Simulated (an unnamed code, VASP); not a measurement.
# LiTaF6: VASP beside the unnamed code, part 2 of 2

Aim: how closely do two programs agree when they are given the same cell, functional and k mesh? The cell is taken from a series of runs on this material, whose earlier steps may have relaxed, scaled, displaced or heated it; both programs get it as it stands.

VASP 6.6.1 and the unnamed code.

So far: The starting structure; VASP: G0W0 gap, r2SCAN.

**3. The unnamed code: G0W0 gap, r2SCAN**

Level of this step: the unnamed code beside VASP: G0W0 on Kohn-Sham DFT, plane waves, r2SCAN (unnamed code).

The unnamed code runs on its default PAW (the set named soft_2) files.

The same cell, functional and mesh now go to the unnamed code, which takes its cutoff from its data sets.

Contents of input.yaml:

```yaml
crystal:
  lattice:
    - [2.5846681548, 1.4922588549, 4.5260013833]
    - [-2.5846681548, 1.4922588549, 4.5260013833]
    - [0.0, -2.9845177099, 4.5260013833]
  atoms:
    - { symbol: Li, position: [0.5, 0.5, 0.5] }
    - { symbol: Ta, position: [0.0, 0.0, 0.0] }
    - { symbol: F, position: [0.64967097, 0.24539065, 0.86097381] }
    - { symbol: F, position: [0.24539065, 0.86097381, 0.64967097] }
    - { symbol: F, position: [0.86097381, 0.64967097, 0.24539065] }
    - { symbol: F, position: [0.35032903, 0.75460935, 0.13902619] }
    - { symbol: F, position: [0.75460935, 0.13902619, 0.35032903] }
    - { symbol: F, position: [0.13902619, 0.35032903, 0.75460935] }
kpoints:
  mp_grid: { grid: [2, 2, 2] }
hamiltonian:
  xc: r2scan
scf:
  occupations: { method: fixed }
gw:
  n_empty_bands: 110
  ecut_chi: 60.0
  qp_bands: [v1, c1]
  qp_kpoints: band_edges
  screening: { model: contour_deformation }
```

Started as:

```bash
$ dft run input.yaml --threads 1 --pin off --max-ram 36864MiB --backend cpu --events-out ev --progress --plain --runs-dir out
```

Numbers of over 12 decimals in the logs are rounded to 6 here.

The log of the run:

```text
Engine: dft, aarch64-unknown-linux-gnu
Pseudopotentials: kind: paw
Pseudopotential: Li, paw, valence charge 3, recommended cutoff 500 eV (meta_gga), Li.paw
Pseudopotential: Ta, paw, valence charge 13, recommended cutoff 500 eV (meta_gga), Ta.paw
Pseudopotential: F, paw, valence charge 7, recommended cutoff 500 eV (meta_gga), F.paw
Functional definition: r2SCAN
  parameter k0 = 0.174
  parameter k1 = 0.065
  parameter a1 = 4.9479
  exchange = r2scan_x(k0 = k0, k1 = k1, a1 = a1)
  correlation = r2scan_c
Crystal: 8 atoms, lattice volume = 104.741 Å³
Basis set: ecut = 500 eV, 2657 PW (Γ), exchange–correlation on 160×160×160 points (64 copies of the dense FFT grid, shifted against one another)
Bands: 37, of which v1, the nominal top of the filled ones, is band 29 counted from 1 (28 counted from 0)
Symmetry: 6 space group operations
Space group: R-3 (ITA 148), of the structure as read, at distance tolerance 4.7e-5 Å
k-points: 4 of 8
Non-local potential: Li, projectors of the file, l = 0: 3, l = 1: 2, l = 2: 1
Non-local potential: Ta, projectors of the file, l = 0: 3, l = 1: 2, l = 2: 2, l = 3: 1
Non-local potential: F, projectors of the file, l = 0: 2, l = 1: 2, l = 2: 1
PAW form: soft (Blöchl's): semilocal exchange-correlation on the pseudo side does not see the compensation charge
PAW frozen core: Ta, regenerated for the run's functional (the file was generated under x = pbe(κ = 0.804, μ = 0.219515), c = pbe(β = 0.066725))
PAW frozen core: F, regenerated for the run's functional (the file was generated under x = pbe(κ = 0.804, μ = 0.219515), c = pbe(β = 0.066725))
PAW one-centre angular grid: Li, 302 points (default); XC on 327 of its mesh's 2665 points in the sphere
PAW one-centre angular grid: Ta, 590 points (default); XC on 160 Gauss nodes
PAW one-centre angular grid: F, 302 points (default); XC on 160 Gauss nodes
Initial density: superposition of atomic densities (neutral atoms: chi_scale 0, normalization atom), corrected by the library's trained network
Initial wavefunctions: pseudopotential atomic-orbital guess
Functional: x = r2scan, c = r2scan; τ floored in thin density (d = 2e-4 eV/Å³)
SCF iter   1: F=—  HF=-15018.448136 eV  |F-HF|=—  |Δ(HF+E_count)|=         —  Δρ=1.12e-2  dr2=1.59e-1  dr2_τ=2.95e-1  ethr=1.77e-3  ⟨swp⟩=4.5  Hψ=521  notcnv=0  defer=21
preconditioner: auto → Resta (q_TF=auto, 2.472 Å⁻¹)  ε∞=3.1  [insulator: Δε(μ)=7.383 eV  Ē_g=17.305 eV  n_scr=26 (ndim 8)  ℏωp=25.1 eV  f_vac=0.186  ε∞_Penn≈3.1]
SCF iter   2: F=—  HF=-15018.504156 eV  |F-HF|=—  |Δ(HF+E_count)|=   5.60e-2  Δρ=5.21e-3  dr2=7.38e-3  dr2_τ=6.95e-3  ethr=2.74e-4  ⟨swp⟩=3.0  Hψ=286  notcnv=0  defer=22
SCF iter   3: F=—  HF=-15018.505244 eV  |F-HF|=—  |Δ(HF+E_count)|=   1.09e-3  Δρ=2.17e-3  dr2=2.37e-3  dr2_τ=4.36e-4  ethr=1.27e-5  ⟨swp⟩=2.2  Hψ=230  notcnv=0  defer=22
SCF iter   4: F=—  HF=-15018.505180 eV  |F-HF|=—  |Δ(HF+E_count)|=   6.41e-5  Δρ=2.41e-4  dr2=4.52e-5  dr2_τ=6.86e-6  ethr=4.09e-6  ⟨swp⟩=2.0  Hψ=168  notcnv=0  defer=22
SCF iter   5: F=—  HF=-15018.505189 eV  |F-HF|=—  |Δ(HF+E_count)|=   8.25e-6  Δρ=4.97e-5  dr2=2.84e-6  dr2_τ=5.10e-7  ethr=7.79e-8  ⟨swp⟩=2.0  Hψ=217  notcnv=0  defer=8
SCF iter   6: F=—  HF=-15018.505189 eV  |F-HF|=—  |Δ(HF+E_count)|=   3.43e-7  Δρ=1.11e-5  dr2=1.39e-7  dr2_τ=3.40e-8  ethr=4.89e-9  ⟨swp⟩=2.5  Hψ=266  notcnv=0  defer=8
SCF iter   7: F=-15018.505189 eV  HF=-15018.505189 eV  |F-HF|=9.95e-10  |Δ(HF+E_count)|=   8.76e-8  Δρ=2.83e-6  dr2=9.52e-9  dr2_τ=6.40e-10  ethr=1.72e-10  ⟨swp⟩=8.2  Hψ=466  notcnv=0
SCF 1 converged in 7 iterations: F = -15018.505189 eV  dr2 = 9.52e-9
  greatest PAW one-centre occupation: 0.999 electrons in one spin orbital (limit 2), on the Li atom at site 0 (counted from 0), in its partial waves of l = 0
NSCF: frozen V_eff on 4 k-points
G₀W₀ screening: q 1/4
[... further progress lines ...]
NSCF: frozen V_eff on 1 k-points
NSCF: frozen V_eff on 1 k-points
[...]
SCF converged after 7 iterations
Free energy (F): -15018.505189 eV
Harris-Foulkes:  -15018.505189 eV  (|F-HF|=9.95e-10)
Internal energy: -15018.505189 eV  (E = F + TS)
E sigma→0 (E₀):  -15018.505189 eV
Fermi energy:    -0.287408 eV
--- Per-component energies (eV) ---
  E_band       = -738.945714
  E_kinetic    = 1629.824373
  E_local      = -5247.476941  (includes V_loc(G=0)·N_el)
  E_nonlocal   = 416.877992
  E_hartree    = 1940.630603
  E_xc         = -688.045794
  E_vxc        = -931.386915  (∫ρ·V_xc dr)
  E_paw        = -9662.454703  (= ΣΔE_a)
  E_vpaw       = -551.938130  (= ΣTr[D̂ρ^β])
  E_aug_tail   = 0.006051  (compensation charges beyond the density's cutoff)
  E_vtau       = 63.885982  (kinetic-family band-sum trace: ∫τ·v_τ [+ j·A + Jᵃ·Aᵃ] dr)
  E_ewald      = -3406.922141
  E_core_change = -0.944629  (= ΣΔE_core)
  E_smearing   = -0.000000  (= −TS)
  E_closure    = 0.000000  (closes the sum)
  Σ components = -15018.505189   (vs F -15018.505189, Δ=0.00e0)
--- Band table (eV) ---
  k-point 0: bands = [... 25 lower, -0.5472, -0.5412, -0.2874, -0.2874, 6.8189, 6.8306, 6.8306, 9.3125, ... 4 higher]
  k-point 1: bands = [... 25 lower, -0.5596, -0.5484, -0.4647, -0.3569, 6.7468, 6.7909, 6.8673, 10.9332, ... 4 higher]
  k-point 2: bands = [... 25 lower, -0.6026, -0.6009, -0.5809, -0.3179, 6.8121, 6.8250, 6.9077, 11.1234, ... 4 higher]
  k-point 3: bands = [... 25 lower, -0.5622, -0.5622, -0.4527, -0.4527, 6.8459, 6.9007, 6.9007, 11.2790, ... 4 higher]
--- G₀W₀: contour deformation, 5 samples at zero and on the imaginary axis and 0 off it, 8 q-points, 110 empty bands' worth ---
  eigenvalues of the whole cell's RPA ε∞ on this k-mesh (on a slab, of 1 + 4πα/V) = 2.0676, 2.0676, 2.0677; static W/v taken at q = 0 is 0.483637
  bands read: the sum over 139 bands ends inside a degenerate multiplet in 1 slot, whose members it reads at an even weight; the widest, k=0: bands 139 to 140 (counted from 1) at 1/2 each
  gw.qp_kpoints: band_edges: 4 of 4 stored k-points solved, in 1 pass; an edge of the gap read off the rows below is read off those points alone
    ik  band        ε_KS         Σx   Σc(E_QP)       V_xc       Z   E_QP_lin       E_QP  E_QP is
     0    29     -0.2874   -32.0003     5.4575   -24.9049  0.7950    -1.9591    -1.9254  root
     0    30      6.8189   -15.4225    -3.5991   -21.5544  0.8483     9.4026     9.3518  root
     1    29     -0.3569   -31.9023     5.4558   -24.7988  0.7946    -2.0390    -2.0046  root
     1    30      6.7468   -15.2818    -3.5618   -21.3664  0.8493     9.3193     9.2695  root
     2    29     -0.3179   -31.9724     5.4498   -24.8795  0.7950    -1.9950    -1.9610  root
     2    30      6.8121   -15.6994    -3.4653   -21.7025  0.8482     9.3997     9.3498  root
     3    29     -0.4527   -31.7540     5.4463   -24.6485  0.7941    -2.1473    -2.1119  root
     3    30      6.8459   -15.4683    -3.5474   -21.5378  0.8484     9.4178     9.3679  root
```

The job ended after 15 s (1 thread of Arm Neoverse V2, shared host; peak memory 0.52 GiB).

Reading the cycles: dr2 is the Hartree energy of the density residual (eV), the measure of convergence; HF is the Harris–Foulkes estimate of the energy, which meets the free energy F at convergence.

**4. Comparison**

Known differences besides the potentials themselves: VASP keeps PBE cores, the unnamed code makes them for the functional; fixed occupations in the unnamed code, narrow Gaussian smearing in VASP; the cutoff is 500 eV in the unnamed code and 520 eV in VASP; the unnamed code integrates over frequency by contour deformation, VASP on a grid of NOMEGA points; the unnamed code's G0W0 levels solve the quasiparticle equation, VASP's are linearised. Total energies have different zeros and are not compared.

Both answers:

```csv
quantity,unnamed code,VASP,difference
G0W0 gap on the mesh (eV),11.19,11.37,-0.18
Kohn-Sham gap under it (eV),7.03,7.02,+0.02
```

**5. Outcome**

```yaml
difference_in_g0w0_gap_on_the_mesh_g0w0_gap_r2scan: -0.18 eV
```

What this shows: The difference in G0W0 gap on the mesh is -0.18 eV (G0W0 gap, r2SCAN). Part of the difference in the G0W0 gap can come from VASP's linearised levels. How closely two codes agree says nothing of how well the functional describes the real material.

**Going back to the frequency grid**

The main run discussed here is from an earlier part, so its input isn't shown above.

VASP gave no warning about it, but the frequency grid of VASP's G0W0 run is coarse. With NOMEGA = 64 and the range left to VASP, the grid reaches 417 eV, and near 10 eV its points lie 1.69 eV apart. Unless CSHIFT is set, fewer frequencies also mean a wider broadening of the response, and a wide broadening shifts the quasiparticle levels.

The cure is more frequencies, with the end of the grid's dense part (OMEGAMAX) set by hand. CSHIFT is fixed as well, or the broadening would change with every grid. After a fresh ground state and empty bands, the GW step runs with these changes:

```diff
-NOMEGA = 64
+NOMEGA = 1536
+KPAR = 4
+MAXMEM = 1400
+OMEGAMAX = 30
+CSHIFT = 0.2
```

MAXMEM only caps each rank's memory and KPAR shares the k points among the ranks. Started by `mpirun -np 4 vasp_std`, it gives these band edges in OUTCAR:

```text
 k-point   1 :       0.0000    0.0000    0.0000
  band No.  KS-energies  QP-energies   sigma(KS)   V_xc(KS)     V^pw_x(r,r')   Z            occupation Imag(sigma)
    ...
     29      -2.7962      -4.5398     -25.7697     -23.5711     -30.6442       0.7931       2.0000       0.0469
    ...
 k-point   2 :       0.5000    0.0000    0.0000
  band No.  KS-energies  QP-energies   sigma(KS)   V_xc(KS)     V^pw_x(r,r')   Z            occupation Imag(sigma)
    ...
     30       4.2218       6.7867     -13.8701     -16.9024     -10.8010       0.8459       0.0000      -0.0269
```

The series that tests it:

| run | NOMEGA | OMEGAMAX (eV) | CSHIFT (eV) | spacing near 10 eV (eV) | gap (eV) |
| --- | --- | --- | --- | --- | --- |
| first run | 64 | default | default | 1.69 | 11.374 |
| the same again | 64 | default | default | 1.69 | 11.374 |
| test | 768 | 30 | 0.4 | 0.08 | 11.324 |
| test | 768 | 30 | 0.2 | 0.08 | 11.314 |
| rerun | 1536 | 30 | 0.2 | 0.04 | 11.326 |

Doubling the grid from 768 to 1536 points moves the gap by 13 meV. Halving the broadening from 0.4 to 0.2 eV moves it by 10 meV. The rerun is thus converged in the frequency integration to about 0.02 eV. Differences are taken before rounding. The first run was on 1 × NVIDIA H100 80GB HBM3 (shared with other runs) with 1 MPI rank × 3 threads of AMD EPYC 7R13 (Zen 3), shared host. The new runs used another build of VASP 6.6.1, on 4 MPI ranks of AMD EPYC (Zen 4) in a virtual machine, shared host.

The quasiparticle gap on this mesh is 11.33 eV, not 11.37 eV: the first grid put it 0.05 eV too high. The GW correction to the starting gap is +4.31 eV in place of +4.36 eV. Any other number that rests on VASP's first quasiparticle levels is still that of the coarse grid. The reruns keep the bands, response cutoff and k mesh of the first, so they say nothing about convergence in those.

Beside the unnamed code, whose run is unchanged:

| quantity (eV) | unnamed code | VASP, first | VASP, rerun | difference, first | difference, rerun |
| --- | --- | --- | --- | --- | --- |
| G0W0 gap | 11.19 | 11.37 | 11.33 | -0.18 | -0.13 |

The two programs' G0W0 gaps were 0.18 eV apart, and now are 0.13 eV apart. Part of the first difference came from VASP's frequency grid.

[Lines on the potential files, build, host, timing and source positions are cut from VASP's logs without a mark.]

[Logs are printed without paths, hosts, clocks, repeated set-up lines and the standing remarks that a program may print on its own settings, such as how far it seeks lower states.]

[Hosts, paths, dates, database ids (printed as entryN), source tags and the programs' standing remarks are cut or masked in the printed files.]
